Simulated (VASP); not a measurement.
# Si5Te (P4/mmm) in VASP: further runs

Si5Te is run at these levels: PBE; tasks: single point, relaxation of cell and atoms.

Program: VASP 6.6.1. These are calculated values, not measurements. Logs are shortened: lines on timing, memory, paths and dates and some standing lists are left out, and cuts for length are marked.

## Step 1: The cell of the first run

It takes space group P4/mmm (No. 123, tetragonal). The conventional cell has a = 3.295 Å, b = 3.295 Å, c = 10.001 Å, α = 90.00°, β = 90.00°, γ = 90.00°. Si (site symmetry 4mm) has 13 Si at 2.57 to 3.29 Å within 3.4 Å. Si (site symmetry 4mm) has 9 Si at 2.46 to 3.29 Å within 3.3 Å. Si (site symmetry 4/mmm) has 14 Si at 2.46 to 3.29 Å within 3.3 Å. Within 4.3 Å of Te (site symmetry 4/mmm) lie 4 Te at 3.29 Å and 10 Si at 3.44 to 3.62 Å.

The cell was built from a structure type or drawn by symmetry, and may not be a known phase.

## Step 2: Single point, PBE

INCAR reads:

```
PREC     = Accurate       # precision mode
ENCUT    = 520            # plane-wave cutoff, eV
EDIFF    = 1E-6           # SCF threshold, eV
ISMEAR   = 0              # smearing method
SIGMA    = 0.1            # smearing width, eV
LREAL    = F              # projectors in reciprocal space
LASPH    = T              # aspherical terms in the spheres
NELM     = 100            # most SCF steps
ALGO     = Normal         # electronic algorithm
ISIF     = 2              # what is computed and relaxed
LWAVE    = F              # write WAVECAR
LCHARG   = F              # write CHGCAR
GGA      = PE             # functional
NBANDS   = 22             # bands
```

KPOINTS reads:

```
Automatic mesh
0
Gamma
  12 12 4
```

POSCAR reads:

```
Si5Te
1.0
    3.2945309783      0.0000000000      0.0000000000
    0.0000000000      3.2945309783      0.0000000000
    0.0000000000      0.0000000000     10.0013939335
Si Te
5 1
Direct
    0.5000000000      0.5000000000      0.3621200532
    0.5000000000      0.5000000000      0.6378799468
    0.0000000000      0.0000000000      0.2536383342
    0.0000000000      0.0000000000      0.7463616658
    0.0000000000      0.0000000000      0.5000000000
    0.5000000000      0.5000000000      0.0000000000
```

Potentials or basis: VASP PAW PBE potentials, release 64 (Si, Te).

On the command line:

```
cat potpaw_PBE.64/Si/POTCAR potpaw_PBE.64/Te/POTCAR > POTCAR
mpirun -np 1 vasp_std > vasp.out
```

OUTCAR:

```text
PREC = Accurate
   ENCUT = 520
   EDIFF = 1E-6
   ISMEAR = 0
   LREAL = F
   LASPH = T
   NELM = 100
   ISIF = 2
   GGA = PE

 ion  position               nearest neighbor table
   1  0.500  0.500  0.362-   3 2.57   3 2.57   3 2.57   3 2.57   5 2.71   5 2.71   5 2.71   5 2.71
                             2 2.76
   2  0.500  0.500  0.638-   4 2.57   4 2.57   4 2.57   4 2.57   5 2.71   5 2.71   5 2.71   5 2.71
                             1 2.76
   3  0.000  0.000  0.254-   5 2.46   1 2.57   1 2.57   1 2.57   1 2.57
   4  0.000  0.000  0.746-   5 2.46   2 2.57   2 2.57   2 2.57   2 2.57
   5  0.000  0.000  0.500-   3 2.46   4 2.46   1 2.71   2 2.71   1 2.71   2 2.71   1 2.71   2 2.71
                             1 2.71   2 2.71
   6  0.500  0.500  0.000-

  LATTYP: Found a simple tetragonal cell.
 ALAT       =     3.2945309783
 C/A-ratio  =     3.0357565309

  Lattice vectors:

 A1 = (   3.2945309783,   0.0000000000,   0.0000000000)
 A2 = (   0.0000000000,   3.2945309783,   0.0000000000)
 A3 = (   0.0000000000,   0.0000000000,  10.0013939335)

Analysis of symmetry for initial positions (statically):
=====================================================================
 Subroutine PRICEL returns:
 Original cell was already a primitive cell.

 Routine SETGRP: Setting up the symmetry group for a
 simple tetragonal supercell.

 Subroutine GETGRP returns: Found 16 space group operations
 (whereof 16 operations were pure point group operations)
 out of a pool of 16 trial point group operations.

The static configuration has the point symmetry D_4h.

Analysis of symmetry for dynamics (positions and initial velocities):
=====================================================================
 Subroutine PRICEL returns:
 Original cell was already a primitive cell.

 Routine SETGRP: Setting up the symmetry group for a
 simple tetragonal supercell.

 Subroutine GETGRP returns: Found 16 space group operations
 (whereof 16 operations were pure point group operations)
 out of a pool of 16 trial point group operations.

The dynamic configuration has the point symmetry D_4h.

 Subroutine INISYM returns: Found 16 space group operations
 (whereof 16 operations are pure point group operations),
 and found     1 'primitive' translations

----------------------------------------------------------------------------------------

                                     Primitive cell

  volume of cell :     108.5545

  direct lattice vectors                    reciprocal lattice vectors
     3.294530978  0.000000000  0.000000000     0.303533343  0.000000000  0.000000000
     0.000000000  3.294530978  0.000000000     0.000000000  0.303533343  0.000000000
     0.000000000  0.000000000 10.001393933     0.000000000  0.000000000  0.099986063

  length of vectors
     3.294530978  3.294530978 10.001393933     0.303533343  0.303533343  0.099986063

  position of ions in fractional coordinates (direct lattice)
     0.500000000  0.500000000  0.362120053
     0.500000000  0.500000000  0.637879947
     0.000000000  0.000000000  0.253638334
     0.000000000  0.000000000  0.746361666
     0.000000000  0.000000000  0.500000000
     0.500000000  0.500000000  0.000000000

  ion indices of the primitive-cell ions
   primitive index   ion index
                 1           1
                 2           2
                 3           3
                 4           4
                 5           5
                 6           6

----------------------------------------------------------------------------------------

 KPOINTS: Automatic mesh

Automatic generation of k-mesh.
 Grid dimensions read from file:
 generate k-points for:   12   12    4

 Generating k-lattice:

  Cartesian coordinates                     Fractional coordinates (reciprocal lattice)
     0.025294445  0.000000000  0.000000000     0.083333333  0.000000000  0.000000000
     0.000000000  0.025294445  0.000000000     0.000000000  0.083333333  0.000000000
     0.000000000  0.000000000  0.024996516     0.000000000  0.000000000  0.250000000

  Length of vectors
     0.025294445  0.025294445  0.024996516

  Shift w.r.t. Gamma in fractional coordinates (k-lattice)
     0.000000000  0.000000000  0.000000000

 Subroutine IBZKPT returns following result:
 ===========================================

 Found     84 irreducible k-points:

 Following reciprocal coordinates:
            Coordinates               Weight
  0.000000  0.000000  0.000000      1.000000
  0.083333  0.000000  0.000000      4.000000
  0.166667  0.000000  0.000000      4.000000
  0.250000  0.000000  0.000000      4.000000
  0.333333  0.000000  0.000000      4.000000
  0.416667  0.000000  0.000000      4.000000
[... 16 lines left out ...]
  0.333333  0.333333  0.000000      4.000000
  0.416667  0.333333  0.000000      8.000000
 [... further k-points ...]
   k-points           NKPTS =     84   k-points in BZ     NKDIM =     84   number of bands    NBANDS=     22
   number of dos      NEDOS =    301   number of ions     NIONS =      6
   total plane-waves  NPLWV =  62720
   dimension x,y,z NGX =    28 NGY =   28 NGZ =   80
   dimension x,y,z NGXF=    56 NGYF=   56 NGZF=  160
   ions per type =               5   1
   NGX,Y,Z   is equivalent  to a cutoff of  14.13, 14.13, 13.30 a.u.
   NGXF,Y,Z  is equivalent  to a cutoff of  28.26, 28.26, 26.60 a.u.
 SYSTEM =  unknown system
   PREC   = accura    normal or accurate (medium, high low for compatibility)
   ISTART =      0    job   : 0-new  1-cont  2-samecut
   ICHARG =      2    charge: 1-file 2-atom 10-const
   ISPIN  =      1    spin polarized calculation?
   LNONCOLLINEAR =      F non collinear calculations
   LSORBIT =      F    spin-orbit coupling
   LASPH  =      T    aspherical Exc in radial PAW
   ENCUT  =  520.0 eV  38.22 Ry    6.18 a.u.   6.13  6.13 18.60*2*pi/ulx,y,z
   NELM   =    100;   NELMIN=  2; NELMDL= -5     # of ELM steps
   EDIFF  = 0.1E-05   stopping-criterion for ELM
   LREAL  =      F    real-space projection
   EDIFFG = 0.1E-04   stopping-criterion for IOM
   NSW    =      0    number of steps for IOM
   IBRION =     -1    ionic relax: 0-MD 1-quasi-New 2-CG
   NFREE  =      0    steps in history (QN), initial steepest desc. (CG)
   ISIF   =      2    stress and relaxation
   ISYM   =      2    0-nonsym 1-usesym 2-fastsym
   POTIM  = 0.5000    time-step for ionic-motion
   TEBEG  =    0.0;   TEEND  =   0.0 temperature during run
   PSTRESS=    0.0 pullay stress
   NELECT =      26.0000    total number of electrons
   NUPDOWN=      -1.0000    fix difference up-down
   EMIN   =  10.00;   EMAX   =-10.00  energy-range for DOS
   EFERMI =   0.00;   METHOD = LEGACY
   ISMEAR =     0;   SIGMA  =   0.10  broadening in eV -4-tet -1-fermi 0-gaus
   EFERMI_NEDOS =   21; number of points for ismear=-14 and -15
   IALGO  =     38    algorithm
   IMIX   =      4    mixing-type and parameters
     AMIX     =   0.40;   BMIX     =  1.00
     AMIX_MAG =   1.60;   BMIX_MAG =  1.00
  volume/ion in A,a.u.               =      18.09       122.09
  Fermi-wavevector in a.u.,A,eV,Ry     =   1.016678  1.921243 14.063443  1.033634
  Thomas-Fermi vector in A             =   2.150035
   LORBIT       =      0    0 simple, 1 ext, 2 COOP (PROOUT), +10 PAW based schemes
   GGA     = PE    functional components
   LHFCALC =     F    Hartree Fock is set to
   AEXX    =    0.0000 exact exchange contribution
   IVDW    =     0    specifies the selected vdW correction
   LEPSILON=     F    determine dielectric tensor
   LRPA    =     F    only Hartree local field effects (RPA)
 non-spin polarized calculation
 Gauss-broadening in eV      SIGMA  =   0.10
  energy-cutoff  :      520.00
  volume of cell :      108.55
 maximum number of plane-waves:      2952
 NGX is ok and might be reduce to    28
   NGX = 13   NGY = 13   NGZ = 37

 number of electron      26.0000001 magnetization

 Free energy of the ion-electron system (eV)
  ---------------------------------------------------
  ext. energy  EPLUGINS =         0.00000000
  ---------------------------------------------------
  free energy    TOTEN  =       -27.41964797 eV

  energy without entropy =      -27.41388780  energy(sigma->0) =      -27.41676788

 E-fermi :   8.4296     XC(G=0): -10.5124

 val. band max:        8.4184436308   @ k =   0.5000   0.5000   0.2500
 cond. band min:       8.4633971452   @ k =   0.1667   0.0833   0.0000
 fundamental gap:      0.0449535145
 Fermi energy:         8.4296365866

 k-point     1 :       0.0000    0.0000    0.0000
  band No.  band energies     occupation
      1      -5.6239      2.00000
      2      -4.1225      2.00000
      3      -3.7889      2.00000
      4       0.2457      2.00000
      5       2.2581      2.00000
      6       6.4112      2.00000
[... 14 lines left out ...]
     21      12.8466      0.00000
     22      14.1548      0.00000

 k-point     2 :       0.0833    0.0000    0.0000
  band No.  band energies     occupation
      1      -5.5322      2.00000
      2      -4.0438      2.00000
      3      -3.6976      2.00000
      4       0.3282      2.00000
      5       2.3484      2.00000
      6       5.0906      2.00000
[... 14 lines left out ...]
     21      13.3064      0.00000
     22      14.7431      0.00000

 k-point     3 :       0.1667    0.0000    0.0000
  band No.  band energies     occupation
      1      -5.2576      2.00000
      2      -3.8134      2.00000
      3      -3.4244      2.00000
      4       0.5698      2.00000
      5       2.6183      2.00000
      6       3.3866      2.00000
[... 14 lines left out ...]
     21      14.2119      0.00000
     22      14.7872      0.00000
[... 476 lines left out ...]
 k-point    23 :       0.3333    0.3333    0.0000
  band No.  band energies     occupation
      1      -2.7484      2.00000
      2      -1.9083      2.00000
      3      -0.9189      2.00000
      4       1.1360      2.00000
      5       2.3052      2.00000
      6       2.7240      2.00000
[... 14 lines left out ...]
     21      13.8487      0.00000
     22      13.8979      0.00000

 k-point    24 :       0.4167    0.3333    0.0000
  band No.  band energies     occupation
      1      -2.0028      2.00000
      2      -1.4879      2.00000
      3      -0.1520      2.00000
      4       0.2824      2.00000
      5       2.0839      2.00000
      6       2.6640      2.00000
[... 14 lines left out ...]
     21      13.1030      0.00000
     22      13.7168      0.00000

 [... further k-points ...]

------------------------ aborting loop because EDIFF is reached ----------------------------------------

  FORCE on cell =-STRESS in cart. coord.  units (eV):
  Direction    XX          YY          ZZ          XY          YZ          ZX
  --------------------------------------------------------------------------------------
  -------------------------------------------------------------------------------------
  Total        0.0112228      0.0112228     -0.0995949      0.0000000      0.0000000      0.0000000
  in kB        0.1656395      0.1656395     -1.4699407      0.0000000      0.0000000      0.0000000
  external PRESSURE =      -0.3795539 kB  Pullay stress =       0.0000000 kB

 VOLUME and BASIS-vectors are now :
 -----------------------------------------------------------------------------
  energy-cutoff  :      520.00
  volume of cell :      108.55
      direct lattice vectors                 reciprocal lattice vectors
     3.294530978  0.000000000  0.000000000     0.303533343  0.000000000  0.000000000
     0.000000000  3.294530978  0.000000000     0.000000000  0.303533343  0.000000000
     0.000000000  0.000000000 10.001393933     0.000000000  0.000000000  0.099986063

 POSITION                                       TOTAL-FORCE (eV/Angst)
 -----------------------------------------------------------------------------------
      1.64727      1.64727      3.62171        -0.000000      0.000000     -0.000259
      1.64727      1.64727      6.37969         0.000000      0.000000      0.000259
      0.00000      0.00000      2.53674         0.000000     -0.000000      0.004456
      0.00000      0.00000      7.46466         0.000000     -0.000000     -0.004456
      0.00000      0.00000      5.00070         0.000000     -0.000000      0.000000
      1.64727      1.64727      0.00000         0.000000     -0.000000      0.000000
 -----------------------------------------------------------------------------------
    total drift:                               -0.000000      0.000000      0.000000

  FREE ENERGIE OF THE ION-ELECTRON SYSTEM (eV)
  ---------------------------------------------------
  free  energy   TOTEN  =       -27.4196479652 eV

  energy  without entropy=      -27.4138877969  energy(sigma->0) =      -27.41676788
```

Wall time 6 min (1 thread of Intel Xeon 8259CL, shared host); peak memory 0.34 GiB.

Results:

- Free energy: -27.4196 eV
- Pressure: 0.0 GPa
- Largest force: 0.004 eV/Å
- Band gap on the k mesh: zero (bands 13 and 14 overlap by 3.66 eV)

Forces in eV/Å, atoms in the order of the input:
```
Si   0.000  0.000  0.000
Si   0.000  0.000  0.000
Si   0.000  0.000  0.004
Si   0.000  0.000 -0.004
Si   0.000  0.000  0.000
Te   0.000  0.000  0.000
```

Stress tensor (GPa, compression positive):
```
 0.02  0.00  0.00
 0.00  0.02  0.00
 0.00  0.00 -0.15
```

Levels at points of the mesh, in eV from the Fermi level:
```csv
k point,band 8,band 9,band 10,band 11,band 12,band 13,band 14,band 15,band 16,band 17
"(0.00, 0.00, 0.00)",-1.17,-0.78,-0.56,-0.45,-0.45,0.75,1.10,1.10,1.72,3.37
"(0.50, 0.00, 0.00)",-4.06,-3.16,-2.88,0.84,1.23,1.68,2.06,2.34,2.64,2.76
"(0.50, 0.50, 0.00)",-5.17,-5.17,-3.92,-3.92,-3.65,-1.72,-1.22,-1.15,-1.15,-0.71
"(0.00, 0.00, 0.50)",-2.00,-1.16,-0.56,-0.56,0.65,1.46,1.46,1.73,2.06,2.87
"(0.50, 0.00, 0.50)",-5.39,-1.45,-1.23,-0.31,0.32,0.84,1.26,2.32,2.32,3.08
"(0.50, 0.50, 0.50)",-5.34,-5.29,-3.48,-3.48,-3.48,-2.55,-1.81,-1.81,-1.67,0.61
```

Caveat: spin-orbit coupling is left out, which moves the levels of the heavy elements.

## Step 3: Relaxation of cell and atoms, PBE

This run uses another cell than the first one, of 17.98 Å³/atom.

INCAR reads:

```
SYSTEM = Si5Te
  PREC = Accurate
  ENCUT = 600
  EDIFF = 1E-6
  ISMEAR = 0
  SIGMA = 0.1
  LREAL = .False.
  LASPH = .True.
  NELM = 80
  ALGO = Normal
  ISIF = 3
  LWAVE = .False.
  LCHARG = .False.
  GGA = PE
  IBRION = 2
  NSW = 100
  EDIFFG = -0.01
```

KPOINTS reads:

```
regular mesh
0
Gamma
  12 12 4
  0 0 0
```

POSCAR reads:

```
Si5Te
1.0
    3.0391165447      0.0000000000      0.0000000000
    0.0000000000      3.0391165447      0.0000000000
    0.0000000000      0.0000000000     11.6809215431
Si Te
5 1
Direct
    0.5000000000      0.5000000000      0.3580936553
    0.5000000000      0.5000000000      0.6419063447
    0.0000000000      0.0000000000      0.2317291753
    0.0000000000      0.0000000000      0.7682708247
    0.0000000000      0.0000000000      0.5000000000
    0.5000000000      0.5000000000      0.0000000000
```

Potentials or basis: VASP PAW PBE potentials, release 64 (Si, Te).

On the command line:

```
cat potpaw_PBE.64/Si/POTCAR potpaw_PBE.64/Te/POTCAR > POTCAR
mpirun -np 1 vasp_std > vasp.out
```

Run time: 66 min. Hardware: 1 thread of Intel Xeon 8259CL, shared host; peak memory 0.38 GiB.

It converged, with:

```yaml
Free_energy: -27.4194 eV
Relaxed_volume: 18.07 Å³/atom
Relaxed_cell: a = 3.294 Å, b = 3.294 Å, c = 9.990 Å, α = 90.00°, β = 90.00°, γ = 90.00°
Space_group_after_relaxing_to_0.1_Å: P4/mmm (No. 123)
Energy_gained_by_relaxing: 93.4 meV/atom
Ionic_steps: 36
Pressure_after_relaxing: 0.0 GPa
Largest_force_after_relaxing: 0.009 eV/Å
```

Forces in eV/Å, atoms in the order of the input:
```
Si   0.000  0.000  0.007
Si   0.000  0.000 -0.007
Si   0.000  0.000 -0.009
Si   0.000  0.000  0.009
Si   0.000  0.000  0.000
Te   0.000  0.000  0.000
```

Step by step:
```tsv
step	energy change (eV)	largest force (eV/Å)	pressure (GPa)	volume (Å³)
1	0.0000	0.1814	-0.06	107.89
2	-0.0122	0.1318	-0.12	107.78
3	-0.0346	0.1039	-0.33	107.43
4	-0.1588	0.3498	-0.53	106.52
5	-0.3155	0.8997	1.60	103.84
6	-0.3136	0.5690	0.36	104.85
7	-0.3297	0.7996	1.00	104.18
8	-0.3325	0.6046	0.62	104.52
9	-0.3339	0.6979	0.75	104.39
10	-0.3383	0.7531	0.76	104.43
11	-0.3404	0.7724	0.83	104.46
12	-0.3458	0.7980	1.03	104.51
13	-0.3339	1.0505	1.24	104.58
14	-0.3480	0.8486	1.09	104.53
15	-0.3616	0.8096	0.88	104.78
16	-0.3959	0.7030	0.31	105.52
17	-0.4396	0.5219	-0.80	106.99
18	-0.4469	0.1987	-2.51	109.94
19	-0.4561	0.3369	-1.88	108.61
20	-0.4878	0.2587	-0.94	107.33
21	-0.5075	0.1224	0.76	105.37
22	-0.5300	0.0727	0.72	105.63
23	-0.5226	0.1774	0.47	106.35
24	-0.5438	0.1369	0.63	105.97
25	-0.5438	0.1338	0.64	105.96
26	-0.5479	0.1641	0.01	106.97
27	-0.5486	0.1823	-0.40	107.64
28	-0.5520	0.1347	-0.36	107.82
29	-0.5552	0.0552	-0.26	108.15
30	-0.5584	0.0632	0.12	107.89
31	-0.5586	0.0660	0.25	107.80
32	-0.5594	0.0539	0.08	108.13
33	-0.5597	0.0408	-0.11	108.49
34	-0.5602	0.0122	-0.09	108.59
35	-0.5602	0.0119	-0.09	108.59
36	-0.5603	0.0092	0.03	108.42
```

Final structure:
```cif
data_structure
_symmetry_space_group_name_H-M 'P 1'
_symmetry_Int_Tables_number 1
_cell_length_a 3.2945
_cell_length_b 3.2945
_cell_length_c 9.9898
_cell_angle_alpha 90.000
_cell_angle_beta 90.000
_cell_angle_gamma 90.000
_cell_volume 108.42
loop_
_atom_site_label
_atom_site_type_symbol
_atom_site_fract_x
_atom_site_fract_y
_atom_site_fract_z
_atom_site_occupancy
Si1 Si 0.50000 0.50000 0.36185 1
Si2 Si 0.50000 0.50000 0.63815 1
Si3 Si 0.00000 0.00000 0.25354 1
Si4 Si 0.00000 0.00000 0.74646 1
Si5 Si 0.00000 0.00000 0.50000 1
Te1 Te 0.50000 0.50000 0.00000 1
```

Levels at points of the mesh, in eV from the Fermi level:
```csv
k point,band 9,band 10,band 11,band 12,band 13,band 14,band 15,band 16
"(0.00, 0.00, 0.00)",-0.76,-0.54,-0.46,-0.46,0.75,1.10,1.10,1.72
"(0.50, 0.00, 0.00)",-3.16,-2.88,0.84,1.23,1.69,2.08,2.33,2.64
"(0.50, 0.50, 0.00)",-5.17,-3.93,-3.93,-3.65,-1.71,-1.22,-1.15,-1.15
"(0.00, 0.00, 0.50)",-1.16,-0.57,-0.57,0.65,1.46,1.46,1.73,2.08
"(0.50, 0.00, 0.50)",-1.43,-1.23,-0.31,0.33,0.84,1.26,2.31,2.31
"(0.50, 0.50, 0.50)",-5.29,-3.48,-3.48,-3.48,-2.55,-1.81,-1.81,-1.68
```

Caveat: the highest band isn't always empty, so the run may have too few bands; spin-orbit coupling is left out, which moves the levels of the heavy elements.

The «fundamental gap» in VASP's log is the distance between the sampled levels on either side of the Fermi energy, which even a metal has on a finite mesh.

Follow-up:

The output of one of the VASP runs behind these results (Si5Te, PBE, 12×12×4 mesh) holds a warning:

```
Your highest band is occupied at some k-points! Unless you are
performing a calculation for an insulator or semiconductor, without
unoccupied bands, you have included TOO FEW BANDS!! Please increase
the parameter NBANDS in file INCAR to ensure that the highest band
is unoccupied at all k-points. It is always recommended to include
a few unoccupied bands to accelerate the convergence of
molecular-dynamics runs (even for insulators or semiconductors),
since the presence of unoccupied bands improves wavefunction
prediction and helps to suppress 'band-crossings'.
```

With 17 bands the highest one wasn't always empty. A run without an empty band can't tell whether further states should be occupied, and if they should, its results are off.

So the calculation was run again with this line in the INCAR, all else as before:

```
NBANDS = 24
```

The warning no longer appears.

|  | first run | second run |
| --- | --- | --- |
| energy per atom, σ → 0 (eV) | -4.5694 | -4.5694 |
| relaxed volume per atom (Å³) | 18.07 | 18.06 |
| relaxed length of the first cell vector (Å) | 3.294 | 3.294 |
| relaxed length of the third cell vector (Å) | 9.990 | 9.986 |

Here the values hardly move, which could only be known by checking.

Both runs used VASP 6.6.1, the later one in a build with local bug fixes. The second took 20 min on one core of an Intel Xeon 6975P-C, on a shared host.
